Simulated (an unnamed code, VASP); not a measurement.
# SnTeS: VASP beside the unnamed code, part 3 of 3

Wanted: the spread between two codes on one cell, functional and k mesh. The cell is taken from a series of runs on this material, whose earlier steps may have relaxed, scaled, displaced or heated it; both programs get it as it stands.

VASP 6.6.1 and the unnamed code.

So far: The structure; the unnamed code: zone-centre phonons, PBE, pair 1; VASP: zone-centre phonons, PBE, pair 1; Differences; Further runs.

## (6) the unnamed code: zone-centre phonons, PBE, pair 2

Level of this step: the unnamed code beside VASP: Kohn-Sham DFT, plane waves, PBE (unnamed code).

Second derivatives magnify differences that forces hide, and they need a tight electronic threshold.

The cell is taken from a series of runs on this material, whose earlier steps may have relaxed, scaled, displaced or heated it; both programs get it as it stands.

File input.yaml:

```yaml
crystal:
  lattice:
    - [3.8950912418, 0.0, 0.0]
    - [-1.9475456209, 3.3395154858, 0.0]
    - [0.0, 0.0, 30.0]
  atoms:
    - { symbol: Sn, position: [0.0005799264, 0.0011598529, 0.3375754651] }
    - { symbol: S, position: [0.33388091, 0.6677618199, 0.385100849] }
    - { symbol: Te, position: [0.6655391636, 0.3310783272, 0.2739903525] }
  periodic: [true, true, false]
kpoints:
  mp_grid: { grid: [12, 12, 1] }
hamiltonian:
  xc: pbe
  pseudopotentials: { kind: paw, paw: { folder: soft_1 } }
scf:
  occupations: { method: methfessel_paxton, width: 0.2 }
output:
  eigenvalues: true
phonons:
  method: dfpt
```

Run with:

```
$ dft run input.yaml --threads 8 --pin off --max-ram 16384MiB --backend cpu --events-out ev --progress --plain --runs-dir out
```

Numbers of over 12 decimals in the logs are rounded to 6 here.

The log of the run:

```text
[...]
Crystal: 3 atoms, lattice volume = 390.232 Å³
Basis set: ecut = 420 eV, 7709 PW (Γ), exchange–correlation on 54×54×432 points (8 copies of the dense FFT grid, shifted against one another)
Bands: 22, of which v1, the nominal top of the filled ones, is band 18 counted from 1 (17 counted from 0)
Symmetry: 2 space group operations
k-points: 43 of 144 (time reversal used)
[...]
k-point 2: bands = [... 14 lower, -7.4343, -7.0817, -6.5511, -5.2643, -4.0520, -2.1986, -1.0441, -0.9490]
  k-point 42: bands = [... 14 lower, -9.1390, -8.2675, -7.1629, -6.4304, -4.3557, -1.5311, -0.8136, -0.3152]
  ° read free of the cell's end (the report's vacuum.weakly_bound_levels)
[...]
ASR residual: 9.343e-5 → 0.000e0 eV/Å²; symmetrization residual: 1.318e-5 eV/Å²
  ASR residual per site (eV/Å²): 9.34e-5 1.72e-5 2.12e-5
  Γ frequencies (cm⁻¹): 0.00 0.00 0.00 82.45 84.33 135.86 160.09 164.84 287.42
[...]
[key lines of the parts left out:]
SCF converged after 11 iterations
Free energy (F): -13906.840459 eV
Fermi energy:    -5.170841 eV
```

Elapsed: 2 min, on 8 threads of Arm Neoverse N1, shared host; peak memory 1.8 GiB.

## (7) VASP: zone-centre phonons, PBE, pair 2

The same cell, functional, mesh and smearing now go to VASP, with its own data sets.

File INCAR:

```
SYSTEM = SnTeS
PREC = Accurate
ENCUT = 500
EDIFF = 1E-08
NELM = 120
ISMEAR = 1
SIGMA = 0.2
LREAL = .FALSE.
ALGO = Normal
GGA = PE
NBANDS = 19
LORBIT = 11
LWAVE = .FALSE.
LCHARG = .FALSE.
ISIF = 2
LDIPOL = .TRUE.
IDIPOL = 3
DIPOL = 0.5 0.5 0.332
LVHAR = .TRUE.
IBRION = 8
LASPH = .TRUE.
GGA_COMPAT = .FALSE.
NELMDL = -8
KPAR = 2
```

File POSCAR:

```
SnTeS
1.0
    3.8950912418      0.0000000000      0.0000000000
   -1.9475456209      3.3395154858      0.0000000000
    0.0000000000      0.0000000000     30.0000000000
Sn S Te
1 1 1
Direct
    0.0005799264      0.0011598529      0.3375754651
    0.3338809099      0.6677618199      0.3851008490
    0.6655391636      0.3310783272      0.2739903525
```

File KPOINTS:

```
Automatic mesh
0
Gamma
12 12 1
0 0 0
```

The projector-augmented-wave data sets are Sn_d, S and Te (PBE family, release 64).

Run with:

```
$ mpirun -np 2 vasp_std
```

The log of the run:

```text
[... set-up lines as in an earlier step ...]
 entering main loop
       N       E                     dE             d eps       ncg     rms          rms(c)
DAV:   1     0.168514525379E+03    0.16851E+03   -0.10072E+04  1978   0.979E+02
DAV:   2     0.787437978351E+01   -0.16064E+03   -0.15687E+03  2177   0.213E+02
DAV:   3    -0.112416899809E+02   -0.19116E+02   -0.19027E+02  2111   0.840E+01
DAV:   4    -0.118465304392E+02   -0.60484E+00   -0.60279E+00  2392   0.176E+01
[...]
DAV:  31    -0.115321493383E+02   -0.84388E-07   -0.47276E-10  1496   0.102E-04    0.947E-05
DAV:  32    -0.115321493711E+02   -0.32792E-07    0.15095E-10  1806   0.658E-05    0.820E-05
DAV:  33    -0.115321493791E+02   -0.80140E-08    0.35486E-10  1552   0.278E-05
   1 F= -.11532149E+02 E0= -.11531877E+02  d E =-.817247E-03
 Linear response reoptimize wavefunctions to high precision
DAV:   1    -0.115321493859E+02   -0.68467E-08    0.35127E-10  1647   0.267E-05
DAV:   2    -0.115321493859E+02    0.10914E-10    0.38215E-10  1394   0.101E-05
 Linear response DOF=           9
 Linear response progress:
[...]
RMM:   9    -0.422283137006E-01   -0.11455E-06    0.15896E-07  3464   0.121E-04    0.230E-05
RMM:  10    -0.422282807233E-01    0.32977E-07    0.99249E-08  3544   0.395E-05    0.108E-05
RMM:  11    -0.422282806414E-01    0.81860E-10   -0.39984E-08  3457   0.195E-05    0.275E-06
 first order change of Fermi-energy  -0.25502E-01
 force on displaced ion       3 direction 2 :  -0.000  -1.734  -0.026
 Linear response progress:
  Degree of freedom:   9/  9
       N       E                     dE             d eps       ncg     rms          rms(c)
RMM:   1    -0.816129026588E-01   -0.81613E-01    0.48105E-02  3572   0.149E+00
RMM:   2    -0.728767947923E-01    0.87361E-02   -0.88305E-03  3322   0.456E-01    0.210E-01
RMM:   3    -0.729438510608E-01   -0.67056E-04   -0.58664E-03  3239   0.314E-01    0.191E-01
RMM:   4    -0.705825801529E-01    0.23613E-02   -0.81271E-04  2924   0.136E-01    0.621E-02
[...]
RMM:  23    -0.708667523499E-01   -0.70741E-07    0.36056E-09  3145   0.525E-06    0.627E-07
RMM:  24    -0.708668102189E-01   -0.57869E-07    0.26689E-09  3110   0.464E-06    0.599E-07
RMM:  25    -0.708668187933E-01   -0.85745E-08    0.46522E-09  2523   0.356E-06    0.279E-07
 first order change of Fermi-energy  -0.11782E+01
 force on displaced ion       3 direction 3 :  -0.000  -0.023  -5.739
 Linear response finished
```

Hardware: 2 MPI ranks of Intel Xeon 6975P-C (Granite Rapids), shared host.

OUTCAR, selected parts (step 7):

```text
  Total        0.1624633      0.2835489      0.0002170      0.0000000     -0.0013249      0.0000000
  in kB        0.6670270      1.1641694      0.0008908      0.0000000     -0.0054395      0.0000000
  external PRESSURE =       0.6106957 kB  Pullay stress =       0.0000000 kB

 POSITION                                       TOTAL-FORCE (eV/Angst)
 -----------------------------------------------------------------------------------
     -0.00000      0.00387     10.12726        -0.000000      0.000692      0.004694
     -0.00000      2.23000     11.55303         0.000000     -0.000690      0.002528
      1.94755      1.10564      8.21971         0.000000     -0.000002     -0.007222
 -----------------------------------------------------------------------------------
    total drift:                                0.000000     -0.000426     -0.001480

[... 1 part as in an earlier step ...]

[... 1 further part left out ...]
```

## (8) Comparison

What differs besides the data sets and the points named for the pairs above, as far as they apply: the data sets hold 36 valence electrons in the unnamed code (on its PAW soft_1 files) and 26 in VASP. Total energies have different zeros and are not compared.

The two programs side by side:

| quantity | unnamed code | VASP | difference |
| --- | --- | --- | --- |
| frequency 1 of the sorted lists (cm⁻¹) | 0.0 | -49.6 | +49.6 |

That frequency is where the two lists differ most. Here are all the zone-centre modes by rising frequency (cm⁻¹; imaginary ones negative). Three are rigid translations and should lie at zero:

| program | modes |
| --- | --- |
| unnamed code | 0.0, 0.0, 0.0, 82.5, 84.3, 135.9, 160.1, 164.8, 287.4 |
| VASP | -49.6, -0.5, -0.5, 82.9, 84.8, 125.8, 158.9, 163.7, 298.1 |

Not compared: the zone-centre modes one by one (VASP has an acoustic mode far from zero). Where the cell holds vacuum, a pressure given here is an average over it and none of the material.

## (9) Outcome

- difference in frequency 1 of the sorted lists (zone-centre phonons, PBE, pair 1): 50 cm⁻¹
- difference in frequency 1 of the sorted lists (zone-centre phonons, PBE, pair 2): 50 cm⁻¹

In words: The difference in frequency 1 of the sorted lists is 50 cm⁻¹ (zone-centre phonons, PBE, pair 1). The data sets hold unlike numbers of valence electrons (36 in the unnamed code and 26 in VASP), so part of the differences may come from the potentials. Zone-centre phonons, PBE, pair 1, VASP with the data sets Sn_sv_GW, S and Te and a cutoff of 600 eV: the difference in frequency 1 of the sorted lists goes from 50 to 228 cm⁻¹. What causes the difference of the zone-centre phonons, PBE, pair 2 pair stays open here. How closely two codes agree says nothing of how well the functional describes the real material.

## A fault in the set-up: the dipole correction in a response run

Step 3, named below, is in an earlier part.

The input of VASP's phonon run in step 3 combines linear response (IBRION = 8) with the dipole correction (LDIPOL). VASP doesn't warn of that, but in this version the combination can spoil the modes that move atoms along the normal. The modes show it: a free slab can be moved in any direction at no cost, so three of them must be zero, yet only two lie within 10 cm⁻¹ of zero.

The rerun leaves the dipole correction out. Changes to INCAR:

```diff
-LDIPOL = .TRUE.
-IDIPOL = 3
-DIPOL = 0.5 0.5 0.332
-LVHAR = .TRUE.
-KPAR = 2
+KPAR = 8
```

KPAR shares the k points among the ranks. The runs side by side:

| run | LDIPOL |
| --- | --- |
| first run | on |
| rerun | off |
| finite displacements | on |

The modes in cm⁻¹, with imaginary ones negative and each column sorted, so that a row need not be the same vibration throughout:

| no. | first run | rerun | finite displacements | unnamed code, unchanged |
| --- | --- | --- | --- | --- |
| 1 | -49.6 | -0.5 | -0.4 | 0.0 |
| 2 | -0.5 | -0.4 | -0.3 | 0.0 |
| 3 | -0.4 | -0.1 | 0.0 | 0.0 |
| 4 | 82.7 | 82.8 | 82.7 | 82.3 |
| 5 | 84.9 | 84.9 | 84.8 | 84.5 |
| 6 | 125.8 | 136.2 | 136.4 | 135.8 |
| 7 | 158.7 | 158.7 | 158.6 | 159.9 |
| 8 | 163.9 | 163.8 | 163.9 | 165.1 |
| 9 | 298.0 | 287.7 | 288.0 | 287.4 |

Finite displacements (IBRION = 6) are an independent check, and do work with the dipole correction. Row by row, the rerun and that check differ by at most 0.4 cm⁻¹. The first run was on 2 MPI ranks of Intel Xeon 6975P-C (Granite Rapids), shared host. The new runs used another build of VASP 6.6.1, on 8 MPI ranks of AMD EPYC (Zen 3) in a virtual machine, shared host.

The same test was made on these other runs of the study (modes are numbered from the lowest):

| run | quantity | first | rerun |
| --- | --- | --- | --- |
| PBE phonon run, Sn_sv_GW + S + Te, first cell vector 3.856 Å | mode 1 (cm⁻¹) | -227.8 | -2.4 |
|  | mode 9 (cm⁻¹) | 412.1 | 288.0 |
| PBE phonon run, Sn_d + S + Te, first cell vector 3.895 Å (step 7) | mode 1 (cm⁻¹) | -49.6 | -0.5 |
|  | mode 6 (cm⁻¹) | 125.8 | 136.3 |

The run with the data sets Sn_sv_GW, S and Te had the dipole correction on too, so the difference in frequency given for it above doesn't measure what the data sets change. Row by row, its rerun and the unnamed code differ by at most 2.4 cm⁻¹.

Row by row, the first run and the rerun differ most at no. 1 (-49.6 against -0.5 cm⁻¹), no. 6 (125.8 against 136.2 cm⁻¹) and no. 9 (298.0 against 287.7 cm⁻¹). Row by row, the rerun and the unnamed code differ by at most 1.3 cm⁻¹. These values supersede the first ones. Other numbers and conclusions that rest on the first run may be off too.

[Lines on the potential files, build, host, timing and source positions are cut from VASP's logs without a mark.]

[Logs are printed without paths, hosts, clocks, repeated set-up lines and the standing remarks that a program may print on its own settings, such as how far it seeks lower states.]

[Hosts, paths, dates, database ids (printed as entryN), source tags and the programs' standing remarks are cut or masked in the printed files.]

[VASP runs that did not converge can be left out without a line of their own.]
